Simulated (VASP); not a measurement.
# Al in VASP: settings compared

The runs below take Al through work function, with PBE, LDA, PBEsol.

All numbers are computed with VASP 6.6.1; they aren't measurements. Logs are shortened: lines on timing, memory, paths and dates and some standing lists are left out, and cuts for length are marked.

## 1. The slab as given

The cell holds a slab with vacuum, 9 atoms: a = 2.861 Å, b = 2.861 Å, c = 32.688 Å, α = 90.00°, β = 90.00°, γ = 60.00°.

## 2. Work function, PBE

INCAR

```
SYSTEM = Al
PREC     = Accurate       ! precision mode
ENCUT    = 520            ! plane-wave cutoff, eV
EDIFF    = 1E-6           ! SCF threshold, eV
ISMEAR   = 0              ! smearing method
SIGMA    = 0.1            ! smearing width, eV
LREAL    = .False.        ! projectors in reciprocal space
LASPH    = .True.         ! aspherical terms in the spheres
NELM     = 80             ! most SCF steps
ALGO     = Normal         ! electronic algorithm
ISIF     = 2              ! what is computed and relaxed
LWAVE    = .False.        ! write WAVECAR
LCHARG   = .True.         ! write CHGCAR
GGA      = PE             ! functional
LELF     = .True.         ! ELF
LVHAR    = .True.       
LVACPOTAV= .True.
```

KPOINTS

```
Automatic mesh
0
Gamma
  16 16 1
  0 0 0
```

POSCAR

```
Al
1.0
    2.8609540367      0.0000000000      0.0000000000
    1.4304770183      2.4776588748      0.0000000000
    0.0000000000      0.0000000000     32.6876735131
Al
9
Direct
    0.3333333333      0.3333333333      0.2141480028
    0.6666666667      0.6666666667      0.2856110021
    0.0000000000      0.0000000000      0.3570740014
    0.3333333333      0.3333333333      0.4285370007
    0.6666666667      0.6666666667      0.5000000000
    0.0000000000      0.0000000000      0.5714629993
    0.3333333333      0.3333333333      0.6429259986
    0.6666666667      0.6666666667      0.7143889979
    0.0000000000      0.0000000000      0.7858519972
```

Potentials or basis: VASP PAW PBE potentials, release 64 (Al).

Started as:

```
> cat potpaw_PBE.64/Al/POTCAR > POTCAR
> mpirun -np 1 vasp_std > vasp.out
```

OUTCAR:

```text
SYSTEM = Al
   PREC = Accurate
   ENCUT = 520
   EDIFF = 1E-6
   ISMEAR = 0
   LREAL = .False.
   LASPH = .True.
   NELM = 80
   ISIF = 2
   GGA = PE

 ion  position               nearest neighbor table
   1  0.333  0.333  0.214-   2 2.86   2 2.86   2 2.86
   2  0.667  0.667  0.286-   1 2.86   3 2.86   1 2.86   3 2.86   3 2.86   1 2.86
   3  0.000  0.000  0.357-   4 2.86   2 2.86   4 2.86   2 2.86   4 2.86   2 2.86
   4  0.333  0.333  0.429-   5 2.86   3 2.86   5 2.86   3 2.86   3 2.86   5 2.86
   5  0.667  0.667  0.500-   4 2.86   6 2.86   4 2.86   6 2.86   6 2.86   4 2.86
   6  0.000  0.000  0.571-   7 2.86   5 2.86   7 2.86   5 2.86   7 2.86   5 2.86
   7  0.333  0.333  0.643-   8 2.86   6 2.86   8 2.86   6 2.86   6 2.86   8 2.86
   8  0.667  0.667  0.714-   7 2.86   9 2.86   7 2.86   9 2.86   9 2.86   7 2.86
   9  0.000  0.000  0.786-   8 2.86   8 2.86   8 2.86

  LATTYP: Found a hexagonal cell.
 ALAT       =     2.8609540366
 C/A-ratio  =    11.4254451817

  Lattice vectors:

 A1 = (  -1.4304770183,  -2.4776588748,   0.0000000000)
 A2 = (   2.8609540367,   0.0000000000,   0.0000000000)
 A3 = (   0.0000000000,   0.0000000000,  32.6876735131)

Analysis of symmetry for initial positions (statically):
=====================================================================
 Subroutine PRICEL returns:
 Original cell was already a primitive cell.

 Routine SETGRP: Setting up the symmetry group for a
 hexagonal supercell.

 Subroutine GETGRP returns: Found 12 space group operations
 (whereof  6 operations were pure point group operations)
 out of a pool of 24 trial point group operations.

The static configuration has the point symmetry C_3v.
 The point group associated with its full space group is D_3d.

Analysis of symmetry for dynamics (positions and initial velocities):
=====================================================================
 Subroutine PRICEL returns:
 Original cell was already a primitive cell.

 Routine SETGRP: Setting up the symmetry group for a
 hexagonal supercell.

 Subroutine GETGRP returns: Found 12 space group operations
 (whereof  6 operations were pure point group operations)
 out of a pool of 24 trial point group operations.

The dynamic configuration has the point symmetry C_3v.
 The point group associated with its full space group is D_3d.

 Subroutine INISYM returns: Found 12 space group operations
 (whereof  6 operations are pure point group operations),
 and found     1 'primitive' translations

----------------------------------------------------------------------------------------

                                     Primitive cell

  volume of cell :     231.7055

  direct lattice vectors                    reciprocal lattice vectors
     2.860954037  0.000000000  0.000000000     0.349533752 -0.201803406  0.000000000
     1.430477018  2.477658875  0.000000000     0.000000000  0.403606812  0.000000000
     0.000000000  0.000000000 32.687673513     0.000000000  0.000000000  0.030592572

  length of vectors
     2.860954037  2.860954037 32.687673513     0.403606812  0.403606812  0.030592572

  position of ions in fractional coordinates (direct lattice)
     0.333333333  0.333333333  0.214148003
     0.666666667  0.666666667  0.285611002
     0.000000000  0.000000000  0.357074001
     0.333333333  0.333333333  0.428537001
     0.666666667  0.666666667  0.500000000
     0.000000000  0.000000000  0.571462999
     0.333333333  0.333333333  0.642925999
     0.666666667  0.666666667  0.714388998
     0.000000000  0.000000000  0.785851997

  ion indices of the primitive-cell ions
   primitive index   ion index
                 1           1
                 2           2
                 3           3
                 4           4
                 5           5
                 6           6
                 7           7
                 8           8
                 9           9

----------------------------------------------------------------------------------------

 KPOINTS: Automatic mesh

Automatic generation of k-mesh.
 Grid dimensions read from file:
 generate k-points for:   16   16    1

 Generating k-lattice:

  Cartesian coordinates                     Fractional coordinates (reciprocal lattice)
     0.021845860 -0.012612713  0.000000000     0.062500000  0.000000000  0.000000000
     0.000000000  0.025225426  0.000000000     0.000000000  0.062500000  0.000000000
     0.000000000  0.000000000  0.030592572     0.000000000  0.000000000  1.000000000

  Length of vectors
     0.025225426  0.025225426  0.030592572

  Shift w.r.t. Gamma in fractional coordinates (k-lattice)
     0.000000000  0.000000000  0.000000000

 Subroutine IBZKPT returns following result:
 ===========================================

 Found     30 irreducible k-points:

 Following reciprocal coordinates:
            Coordinates               Weight
  0.000000  0.000000  0.000000      1.000000
  0.062500  0.000000  0.000000      6.000000
  0.125000  0.000000  0.000000      6.000000
  0.187500  0.000000  0.000000      6.000000
  0.250000  0.000000  0.000000      6.000000
  0.312500  0.000000  0.000000      6.000000
[... 16 lines left out ...]
  0.375000  0.187500  0.000000      6.000000
  0.437500  0.187500  0.000000     12.000000
 [... further k-points ...]
   k-points           NKPTS =     30   k-points in BZ     NKDIM =     30   number of bands    NBANDS=     18
   number of dos      NEDOS =    301   number of ions     NIONS =      9
   total plane-waves  NPLWV = 144000
   dimension x,y,z NGX =    24 NGY =   24 NGZ =  250
   dimension x,y,z NGXF=    48 NGYF=   48 NGZF=  500
   ions per type =               9
   NGX,Y,Z   is equivalent  to a cutoff of  13.95, 13.95, 12.71 a.u.
   NGXF,Y,Z  is equivalent  to a cutoff of  27.89, 27.89, 25.43 a.u.
 SYSTEM =  Al
   PREC   = accura    normal or accurate (medium, high low for compatibility)
   ISTART =      0    job   : 0-new  1-cont  2-samecut
   ICHARG =      2    charge: 1-file 2-atom 10-const
   ISPIN  =      1    spin polarized calculation?
   LNONCOLLINEAR =      F non collinear calculations
   LSORBIT =      F    spin-orbit coupling
   LASPH  =      T    aspherical Exc in radial PAW
   ENCUT  =  520.0 eV  38.22 Ry    6.18 a.u.   5.32  5.32 60.78*2*pi/ulx,y,z
   NELM   =     80;   NELMIN=  2; NELMDL= -5     # of ELM steps
   EDIFF  = 0.1E-05   stopping-criterion for ELM
   LREAL  =      F    real-space projection
   EDIFFG = 0.1E-04   stopping-criterion for IOM
   NSW    =      0    number of steps for IOM
   IBRION =     -1    ionic relax: 0-MD 1-quasi-New 2-CG
   NFREE  =      0    steps in history (QN), initial steepest desc. (CG)
   ISIF   =      2    stress and relaxation
   ISYM   =      2    0-nonsym 1-usesym 2-fastsym
   POTIM  = 0.5000    time-step for ionic-motion
   TEBEG  =    0.0;   TEEND  =   0.0 temperature during run
   PSTRESS=    0.0 pullay stress
   NELECT =      27.0000    total number of electrons
   NUPDOWN=      -1.0000    fix difference up-down
   EMIN   =  10.00;   EMAX   =-10.00  energy-range for DOS
   EFERMI =   0.00;   METHOD = LEGACY
   ISMEAR =     0;   SIGMA  =   0.10  broadening in eV -4-tet -1-fermi 0-gaus
   EFERMI_NEDOS =   21; number of points for ismear=-14 and -15
   IALGO  =     38    algorithm
   IMIX   =      4    mixing-type and parameters
     AMIX     =   0.40;   BMIX     =  1.00
     AMIX_MAG =   1.60;   BMIX_MAG =  1.00
  volume/ion in A,a.u.               =      25.75       173.74
  Fermi-wavevector in a.u.,A,eV,Ry     =   0.799621  1.511064  8.699470  0.639393
  Thomas-Fermi vector in A             =   1.906759
   LORBIT       =      0    0 simple, 1 ext, 2 COOP (PROOUT), +10 PAW based schemes
   GGA     = PE    functional components
   LHFCALC =     F    Hartree Fock is set to
   AEXX    =    0.0000 exact exchange contribution
   IVDW    =     0    specifies the selected vdW correction
   LEPSILON=     F    determine dielectric tensor
   LRPA    =     F    only Hartree local field effects (RPA)
 non-spin polarized calculation
 Gauss-broadening in eV      SIGMA  =   0.10
  energy-cutoff  :      520.00
  volume of cell :      231.71
 maximum number of plane-waves:      6289
 NGX is ok and might be reduce to    24
   NGX = 11   NGY = 11   NGZ =121

 number of electron      27.0000000 magnetization

 Free energy of the ion-electron system (eV)
  ---------------------------------------------------
  entropy T*S    EENTRO =        -0.01240156
  ext. energy  EPLUGINS =         0.00000000
  ---------------------------------------------------
  free energy    TOTEN  =       -33.02685304 eV

  energy without entropy =      -33.01445148  energy(sigma->0) =      -33.02065226

 E-fermi :   3.7148     XC(G=0):  -7.1112

 val. band max:        3.6882863706   @ k =   0.2500   0.1250   0.0000
 cond. band min:       3.7661576365   @ k =   0.2500   0.0625   0.0000
 fundamental gap:      0.0778712659
 Fermi energy:         3.7148175747

 k-point     1 :       0.0000    0.0000    0.0000
  band No.  band energies     occupation
      1      -7.3267      2.00000
      2      -7.0883      2.00000
      3      -6.7057      2.00000
      4      -6.1783      2.00000
      5      -5.5042      2.00000
      6      -4.6916      2.00000
[... 10 lines left out ...]
     17       7.9094      0.00000
     18       9.4443      0.00000

 k-point     2 :       0.0625    0.0000    0.0000
  band No.  band energies     occupation
      1      -7.2326      2.00000
      2      -6.9943      2.00000
      3      -6.6120      2.00000
      4      -6.0848      2.00000
      5      -5.4111      2.00000
      6      -4.5990      2.00000
[... 10 lines left out ...]
     17       7.9980      0.00000
     18       9.5275      0.00000
[... 442 lines left out ...]
 k-point    24 :       0.4375    0.1875    0.0000
  band No.  band energies     occupation
      1      -3.8848      2.00000
      2      -3.6515      2.00000
      3      -3.2776      2.00000
      4      -2.7622      2.00000
      5      -2.1040      2.00000
      6      -1.3115      2.00000
[... 10 lines left out ...]
     17       5.0107      0.00000
     18       5.0710      0.00000

 [... further k-points ...]

------------------------ aborting loop because EDIFF is reached ----------------------------------------

  FORCE on cell =-STRESS in cart. coord.  units (eV):
  Direction    XX          YY          ZZ          XY          YZ          ZX
  --------------------------------------------------------------------------------------
  -------------------------------------------------------------------------------------
  Total       -1.6040821     -1.6040821      0.1029341      0.0000000      0.0000000     -0.0000000
  in kB      -11.0917681    -11.0917681      0.7117601      0.0000000      0.0000000     -0.0000000
  external PRESSURE =      -7.1572587 kB  Pullay stress =       0.0000000 kB

 VOLUME and BASIS-vectors are now :
 -----------------------------------------------------------------------------
  energy-cutoff  :      520.00
  volume of cell :      231.71
      direct lattice vectors                 reciprocal lattice vectors
     2.860954037  0.000000000  0.000000000     0.349533752 -0.201803406  0.000000000
     1.430477018  2.477658875  0.000000000     0.000000000  0.403606812  0.000000000
     0.000000000  0.000000000 32.687673513     0.000000000  0.000000000  0.030592572

 POSITION                                       TOTAL-FORCE (eV/Angst)
 -----------------------------------------------------------------------------------
      1.43048      0.82589      7.00000        -0.000000      0.000000     -0.041642
      2.86095      1.65177      9.33596        -0.000000      0.000000      0.072384
      0.00000      0.00000     11.67192         0.000000     -0.000000     -0.039417
      1.43048      0.82589     14.00788        -0.000000     -0.000000      0.004189
      2.86095      1.65177     16.34384         0.000000     -0.000000      0.000000
      0.00000      0.00000     18.67980         0.000000      0.000000     -0.004189
      1.43048      0.82589     21.01576        -0.000000      0.000000      0.039417
      2.86095      1.65177     23.35171         0.000000      0.000000     -0.072384
      0.00000      0.00000     25.68767         0.000000     -0.000000      0.041642
 -----------------------------------------------------------------------------------
    total drift:                               -0.000000     -0.000000      0.000000

  FREE ENERGIE OF THE ION-ELECTRON SYSTEM (eV)
  ---------------------------------------------------
  free  energy   TOTEN  =       -33.0268530381 eV

  energy  without entropy=      -33.0144514824  energy(sigma->0) =      -33.02065226
```

Run time: 2.4 min. Hardware: 1 thread of Intel Xeon 6975P-C (Granite Rapids), shared host; peak memory 0.4 GiB.

What came out:

```yaml
Free_energy: -33.0269 eV
Largest_force: 0.072 eV/Å
```

Forces on the atoms (eV/Å):
```
Al   0.000  0.000 -0.042
Al   0.000  0.000  0.072
Al   0.000  0.000 -0.039
Al   0.000  0.000  0.004
Al   0.000  0.000  0.000
Al   0.000  0.000 -0.004
Al   0.000  0.000  0.039
Al   0.000  0.000 -0.072
Al   0.000  0.000  0.042
```

Levels at points of the mesh, in eV from the Fermi level:
```csv
k point,band 10,band 11,band 12,band 13,band 14,band 15
"(0.00, 0.00, 0.00)",-3.98,-2.53,-1.05,0.46,1.92,3.09
"(0.50, 0.00, 0.00)",-3.40,-2.87,-2.39,-1.66,-1.37,-0.57
```

Caveat: the bands computed are all filled at some k points, so no gap is given.

## 3. Work function, LDA

INCAR: that of step 2 with these lines changed.

```diff
@@ -13,3 +13,3 @@
 LCHARG   = .True.         ! write CHGCAR
-GGA      = PE             ! functional
+GGA      = CA             ! functional
 LELF     = .True.         ! ELF
```

KPOINTS is that of step 2.

POSCAR is that of step 2.

Potentials or basis: VASP PAW LDA potentials, release 64 (Al).

Started as:

```
> cat potpaw_LDA.64/Al/POTCAR > POTCAR
> mpirun -np 1 vasp_std > vasp.out
```

OUTCAR:

```text
SYSTEM = Al
   PREC = Accurate
   ENCUT = 520
   EDIFF = 1E-6
   ISMEAR = 0
   LREAL = .False.
   LASPH = .True.
   NELM = 80
   ISIF = 2
   GGA = CA

 ion  position               nearest neighbor table
   1  0.333  0.333  0.214-   2 2.86   2 2.86   2 2.86
   2  0.667  0.667  0.286-   1 2.86   3 2.86   1 2.86   3 2.86   3 2.86   1 2.86
   3  0.000  0.000  0.357-   4 2.86   2 2.86   4 2.86   2 2.86   4 2.86   2 2.86
   4  0.333  0.333  0.429-   5 2.86   3 2.86   5 2.86   3 2.86   3 2.86   5 2.86
   5  0.667  0.667  0.500-   4 2.86   6 2.86   4 2.86   6 2.86   6 2.86   4 2.86
   6  0.000  0.000  0.571-   7 2.86   5 2.86   7 2.86   5 2.86   7 2.86   5 2.86
   7  0.333  0.333  0.643-   8 2.86   6 2.86   8 2.86   6 2.86   6 2.86   8 2.86
   8  0.667  0.667  0.714-   7 2.86   9 2.86   7 2.86   9 2.86   9 2.86   7 2.86
[... 726 lines left out ...]

 VOLUME and BASIS-vectors are now :
 -----------------------------------------------------------------------------
  energy-cutoff  :      520.00
  volume of cell :      231.71
      direct lattice vectors                 reciprocal lattice vectors
     2.860954037  0.000000000  0.000000000     0.349533752 -0.201803406  0.000000000
     1.430477018  2.477658875  0.000000000     0.000000000  0.403606812  0.000000000
     0.000000000  0.000000000 32.687673513     0.000000000  0.000000000  0.030592572

 POSITION                                       TOTAL-FORCE (eV/Angst)
 -----------------------------------------------------------------------------------
      1.43048      0.82589      7.00000        -0.000000     -0.000000      0.101585
      2.86095      1.65177      9.33596         0.000000     -0.000000      0.070854
      0.00000      0.00000     11.67192        -0.000000      0.000000     -0.041839
      1.43048      0.82589     14.00788        -0.000000      0.000000      0.003958
      2.86095      1.65177     16.34384         0.000000      0.000000      0.000000
      0.00000      0.00000     18.67980        -0.000000     -0.000000     -0.003958
      1.43048      0.82589     21.01576         0.000000     -0.000000      0.041839
      2.86095      1.65177     23.35171         0.000000     -0.000000     -0.070854
      0.00000      0.00000     25.68767         0.000000      0.000000     -0.101585
 -----------------------------------------------------------------------------------
    total drift:                               -0.000000     -0.000000      0.000000

  FREE ENERGIE OF THE ION-ELECTRON SYSTEM (eV)
  ---------------------------------------------------
  free  energy   TOTEN  =       -36.8209090689 eV

  energy  without entropy=      -36.8078746444  energy(sigma->0) =      -36.81439186
```

OSZICAR:

```text
N       E                     dE             d eps       ncg     rms          rms(c)
DAV:   1     0.673192913676E+02    0.67319E+02   -0.90655E+03  1080   0.111E+03
DAV:   2    -0.314082166013E+02   -0.98728E+02   -0.95105E+02  1436   0.163E+02
DAV:   3    -0.373669141675E+02   -0.59587E+01   -0.56251E+01  1594   0.352E+01
[... 15 lines left out ...]
DAV:  19    -0.368208689102E+02   -0.65354E-04   -0.62182E-06   996   0.892E-03    0.271E-03
DAV:  20    -0.368208994183E+02   -0.30508E-04   -0.27622E-06   796   0.495E-03    0.102E-03
DAV:  21    -0.368209074717E+02   -0.80534E-05   -0.73590E-07   778   0.331E-03    0.527E-04
DAV:  22    -0.368209088365E+02   -0.13648E-05   -0.34760E-07   702   0.243E-03    0.164E-04
DAV:  23    -0.368209090689E+02   -0.23239E-06   -0.62092E-08   704   0.139E-03
   1 F= -.36820909E+02 E0= -.36814392E+02  d E =-.130344E-01
```

It took 2.2 min on 1 thread of Intel Xeon 6975P-C (Granite Rapids), shared host; peak memory 0.32 GiB.

What came out:

```
Free energy   : -36.8209 eV
Largest force : 0.102 eV/Å
```

Forces in eV/Å, atoms in the order of the input:
```
Al   0.000  0.000  0.102
Al   0.000  0.000  0.071
Al   0.000  0.000 -0.042
Al   0.000  0.000  0.004
Al   0.000  0.000  0.000
Al   0.000  0.000 -0.004
Al   0.000  0.000  0.042
Al   0.000  0.000 -0.071
Al   0.000  0.000 -0.102
```

Caveat: the bands computed are all filled at some k points, so no gap is given.

[end of part 1 of 2]

Checking the settings:

The output of the VASP runs behind these results holds a warning:

```
Your highest band is occupied at some k-points! Unless you are
performing a calculation for an insulator or semiconductor, without
unoccupied bands, you have included TOO FEW BANDS!! Please increase
the parameter NBANDS in file INCAR to ensure that the highest band
is unoccupied at all k-points. It is always recommended to include
a few unoccupied bands to accelerate the convergence of
molecular-dynamics runs (even for insulators or semiconductors),
since the presence of unoccupied bands improves wavefunction
prediction and helps to suppress 'band-crossings'.
```

With so few bands the highest one wasn't always empty. A run without an empty band can't tell whether further states should be occupied, and if they should, its results are off.

Each run in the table below was done again with the change shown and all else as before. The warning no longer appears.

| run | change | quantity | first run | second run |
| --- | --- | --- | --- | --- |
| Al, PBE, 16×16×1 mesh | NBANDS default → 26 | largest force on an atom (eV/Å) | 0.072 | 0.072 |
| Al, LDA, 16×16×1 mesh | NBANDS default → 26 | largest force on an atom (eV/Å) | 0.102 | 0.102 |

The values in the table hardly move, which could only be known by checking.

All runs used VASP 6.6.1, the later ones in a build with local bug fixes. The second runs took 222 s to 252 s each on one core of an Intel Xeon, on a shared host.
